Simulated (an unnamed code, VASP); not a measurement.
# TiNb (Nb-Ti stack, (100) layers) in two plane-wave programs, part 2 of 2

One calculation is typed for both programs; each brings its own data sets. How far apart do they land? Of the first pair: The structure shown is the end of the unnamed-code relaxation below.

VASP 6.6.1 and the unnamed code.

So far. Step 4 (Comparison): The largest component of a force difference here is 12 meV/Å. Where the cell holds vacuum, a pressure given here is an average over it and none of the material.

## (5) the unnamed code: zone-centre phonons, PBEsol

Level of this step: the unnamed code beside VASP: Kohn-Sham DFT, plane waves, PBEsol (unnamed code).

Second derivatives magnify differences that forces hide, and they need a tight electronic threshold.

The cell is taken from a series of runs on this material, whose earlier steps may have relaxed, scaled, displaced or heated it; both programs get it as it stands.

The input, input.yaml:

```yaml
crystal:
  lattice:
    - [2.6403473895, 0.0, 0.0]
    - [0.0, 2.6403473895, 0.0]
    - [0.0, 0.0, 27.9332573082]
  atoms:
    - { symbol: Nb, position: [0.0, 0.0, 0.1953065443] }
    - { symbol: Ti, position: [0.5, 0.5, 0.2724738458] }
  periodic: [true, true, false]
kpoints:
  mp_grid: { grid: [6, 6, 1] }
hamiltonian:
  xc: pbesol
scf:
  occupations: { method: methfessel_paxton, width: 0.2 }
output:
  eigenvalues: true
phonons:
  method: dfpt
  qmesh: [2, 2, 1]
  temperatures: { t_max: 1000, t_step: 50 }
  qpath:
    path: [[0.0, 0.0, 0.0], [0.0, 0.5, 0.0], [0.5, 0.5, 0.0], [0.0, 0.0, 0.0]]
    npoints: 10
```

Run with:

```console
dft run input.yaml --threads 4 --pin off --max-ram 16384MiB --backend cpu --events-out ev --progress --plain --runs-dir out
```

Numbers of over 12 decimals in the logs are rounded to 6 here.

What it wrote:

```text
[...]
Crystal: 2 atoms, lattice volume = 194.735 Å³
Basis set: ecut = 420 eV, 3817 PW (Γ), exchange–correlation on 36×36×384 points (8 copies of the dense FFT grid, shifted against one another)
Bands: 17, of which v1, the nominal top of the filled ones, is band 13 counted from 1 (12 counted from 0)
Symmetry: 8 space group operations
k-points: 10 of 36
[...]
largest difference from the sums on the solved wave vectors: F 1.70e-1 eV, S 2.60e-4 and C_V 9.02e-5 eV/K
  zero-point energy: 0.064642 eV/cell   skipped modes (ω ≤ 0): 25, of them read as no rigid motion or as one in doubt: 22 (1.979e-1 modes/cell left out, lowest -49.96 cm⁻¹)   left out of the sums: 3.39e-2 of the cell's modes: C_V's classical limit lies that fraction below 3 k_B per atom; for a crystal, a wire or a layer, F and S can be off by more, and a phonons.interpolated_qmesh denser along its periods is the remedy for the sampling
[key lines of the parts left out:]
SCF converged after 13 iterations
Free energy (F): -6967.346013 eV
Fermi energy:    -4.420751 eV
```

It took 25 s on 4 threads of Arm Neoverse V2, shared host; peak memory 0.71 GiB.

## (6) VASP: zone-centre phonons, PBEsol

The same cell, functional, mesh and smearing now go to VASP, with its own data sets.

The input, INCAR:

```
SYSTEM = TiNb
PREC = Accurate
ENCUT = 500
EDIFF = 1E-08
NELM = 120
ISMEAR = 1
SIGMA = 0.2
LREAL = .FALSE.
ALGO = Normal
GGA = PS
NBANDS = 18
LASPH = .TRUE.
LORBIT = 11
LWAVE = .FALSE.
LCHARG = .FALSE.
ISIF = 2
LDIPOL = .TRUE.
IDIPOL = 3
DIPOL = 0.5 0.5 0.234
LVHAR = .TRUE.
IBRION = 8
GGA_COMPAT = .FALSE.
NELMDL = -8
KPAR = 2
```

The input, POSCAR:

```
TiNb
1.0
    2.6403473895      0.0000000000      0.0000000000
    0.0000000000      2.6403473895      0.0000000000
    0.0000000000      0.0000000000     27.9332573082
Nb Ti
1 1
Direct
    0.0000000000      0.0000000000      0.1953065443
    0.5000000000      0.5000000000      0.2724738458
```

The input, KPOINTS:

```
Automatic mesh
0
Gamma
6 6 1
0 0 0
```

The projector-augmented-wave data sets are Nb_sv and Ti_sv (PBE family, release 64).

Run with:

```console
mpirun -np 2 vasp_std
```

What it wrote:

```text
[banner, memory and clock lines left out]
running    2 mpi-ranks, on    1 nodes
[...]
[... a notice as in an earlier step ...]

 LDA part: xc-table for (Slater+PW92), standard interpolation
 POSCAR, INCAR and KPOINTS ok, starting setup
[...]
entering main loop
       N       E                     dE             d eps       ncg     rms          rms(c)
DAV:   1     0.239459973533E+03    0.23946E+03   -0.13157E+04   456   0.110E+03
DAV:   2     0.899303058467E+01   -0.23047E+03   -0.22709E+03   468   0.370E+02
DAV:   3    -0.178382733493E+02   -0.26831E+02   -0.26280E+02   690   0.102E+02
DAV:   4    -0.197808003694E+02   -0.19425E+01   -0.19039E+01   482   0.283E+01
[...]
DAV:  31    -0.172926815972E+02   -0.37541E-07   -0.62933E-10   244   0.137E-04    0.276E-05
DAV:  32    -0.172926816162E+02   -0.19038E-07   -0.68153E-10   230   0.139E-04    0.223E-05
DAV:  33    -0.172926816169E+02   -0.67257E-09   -0.53629E-13   200   0.699E-05
   1 F= -.17292682E+02 E0= -.17290825E+02  d E =-.556914E-02
[...]
RMM:  19    -0.469999469094E+00   -0.30016E-06   -0.15541E-07  1409   0.293E-04    0.456E-05
RMM:  20    -0.469999542525E+00   -0.73431E-07   -0.10039E-07  1490   0.233E-04    0.460E-05
RMM:  21    -0.469999539541E+00    0.29838E-08   -0.21686E-07  1459   0.190E-04    0.505E-05
 first order change of Fermi-energy   0.11890E-02
 force on displaced ion       2 direction 1 :  -1.221   0.000  -0.000
 Linear response progress:
  Degree of freedom:   4/  4
       N       E                     dE             d eps       ncg     rms          rms(c)
RMM:   1    -0.822737922041E+00   -0.82274E+00    0.24268E+01   382   0.118E+02
RMM:   2    -0.941304484768E+00   -0.11857E+00   -0.22416E-01   581   0.386E+00    0.217E+00
RMM:   3    -0.377589934653E+01   -0.28346E+01   -0.21373E+00   772   0.813E+00    0.122E+01
RMM:   4    -0.819759064616E+00    0.29561E+01   -0.91137E-01   708   0.662E+00    0.764E-01
[...]
RMM:  31    -0.816041578671E+00   -0.70614E-07   -0.48518E-08   822   0.366E-04    0.323E-05
RMM:  32    -0.816041532824E+00    0.45847E-07   -0.49399E-08   854   0.319E-04    0.311E-05
RMM:  33    -0.816041530022E+00    0.28021E-08   -0.47680E-08   856   0.282E-04    0.361E-05
 first order change of Fermi-energy   0.19863E+00
 force on displaced ion       2 direction 3 :   0.000  -0.000   1.947
 Linear response finished
```

OUTCAR, selected parts (step 6):

```text
  Total       -0.1303226     -0.1303226     -0.0928563      0.0000000      0.0000000      0.0000000
  in kB       -1.0722265     -1.0722265     -0.7639733      0.0000000      0.0000000      0.0000000
  external PRESSURE =      -0.9694754 kB  Pullay stress =       0.0000000 kB

 POSITION                                       TOTAL-FORCE (eV/Angst)
 -----------------------------------------------------------------------------------
      0.00000      0.00000      5.45555         0.000000      0.000000      0.026298
      1.32017      1.32017      7.61108         0.000000     -0.000000     -0.026298
 -----------------------------------------------------------------------------------
    total drift:                                0.000000      0.000000     -0.000021

[... 2 further parts left out ...]
```

Energies printed during the response cycles are not total energies of the cell.

## (7) Comparison

What differs besides the data sets and the points named for the pairs above, as far as they apply: VASP's run holds the zone centre alone; the cutoff is 420 eV in the unnamed code and 500 eV in VASP. Total energies have different zeros and are not compared.

Both answers:

| quantity | unnamed code | VASP | difference |
| --- | --- | --- | --- |
| frequency 1 of the sorted lists (cm⁻¹) | 0.0 | -154.3 | +154.3 |

That frequency is where the two lists differ most. Here are all the zone-centre modes by rising frequency (cm⁻¹; imaginary ones negative). Three are rigid translations and should lie at zero:

| program | modes |
| --- | --- |
| unnamed code | 0.0, 0.0, 0.0, 104.5, 104.5, 248.3 |
| VASP | -154.3, -1.3, -1.3, 103.5, 103.5, 249.7 |

Not compared: the zone-centre modes one by one (VASP has an acoustic mode far from zero). Where the cell holds vacuum, a pressure given here is an average over it and none of the material.

## (8) Summary of results

* r.m.s. force difference (single point, PBEsol): 7.0 meV/Å
* difference in frequency 1 of the sorted lists (zone-centre phonons, PBEsol): 154 cm⁻¹

The r.m.s. force difference is 7.0 meV/Å (single point, PBEsol), within the 12 meV/Å picked in this series as the mark of a large difference. What causes the difference of the zone-centre phonons, PBEsol pair stays open here. Such differences can come from data sets, numerical settings and the points named under the comparisons, not from the functional's error against experiment.

## Going back: the dipole correction in a response run

The input of VASP's phonon run in step 6 combines linear response (IBRION = 8) with the dipole correction (LDIPOL). VASP doesn't warn of that, but in this version the combination can spoil the modes that move atoms along the normal. The modes show it: a free slab can be moved in any direction at no cost, so three of them must be zero, yet only two lie within 10 cm⁻¹ of zero.

The rerun leaves the dipole correction out. Changes to INCAR:

```diff
-LDIPOL = .TRUE.
-IDIPOL = 3
-DIPOL = 0.5 0.5 0.234
-LVHAR = .TRUE.
-KPAR = 2
+KPAR = 4
```

KPAR shares the k points among the ranks. The runs side by side:

| run | LDIPOL |
| --- | --- |
| first run | on |
| rerun | off |
| finite displacements | on |

The modes in cm⁻¹, with imaginary ones negative and each column sorted, so that a row need not be the same vibration throughout:

| no. | first run | rerun | finite displacements | unnamed code, unchanged |
| --- | --- | --- | --- | --- |
| 1 | -154.3 | -0.9 | -0.6 | 0.0 |
| 2 | -1.3 | -0.9 | -0.6 | 0.0 |
| 3 | -1.3 | 0.0 | 0.0 | 0.0 |
| 4 | 103.5 | 102.9 | 103.4 | 104.5 |
| 5 | 103.5 | 102.9 | 103.4 | 104.5 |
| 6 | 249.7 | 247.6 | 247.5 | 248.3 |

Finite displacements (IBRION = 6) are an independent check, and do work with the dipole correction. Row by row, the rerun and that check differ by at most 0.5 cm⁻¹. The first run was on 2 MPI ranks of Intel Xeon Platinum 8375C at 2.90GHz (Ice Lake), shared host. The new runs used another build of VASP 6.6.1, on 4 MPI ranks of AMD EPYC (Zen 3) in a virtual machine, shared host.

Row by row, the first run and the rerun differ most at no. 1 (-154.3 against -0.9 cm⁻¹). Row by row, the rerun and the unnamed code differ by at most 1.6 cm⁻¹. The new values replace the first ones. The other numbers above are still those of the first settings.

[Lines on the potential files, build, host, timing and source positions are cut from VASP's logs without a mark.]

[Logs are printed without paths, hosts, clocks, repeated set-up lines and the standing remarks that a program may print on its own settings, such as how far it seeks lower states.]

[Hosts, paths, dates, database ids (printed as entryN), source tags and the programs' standing remarks are cut or masked in the printed files.]

[VASP runs that did not converge can be left out without a line of their own.]
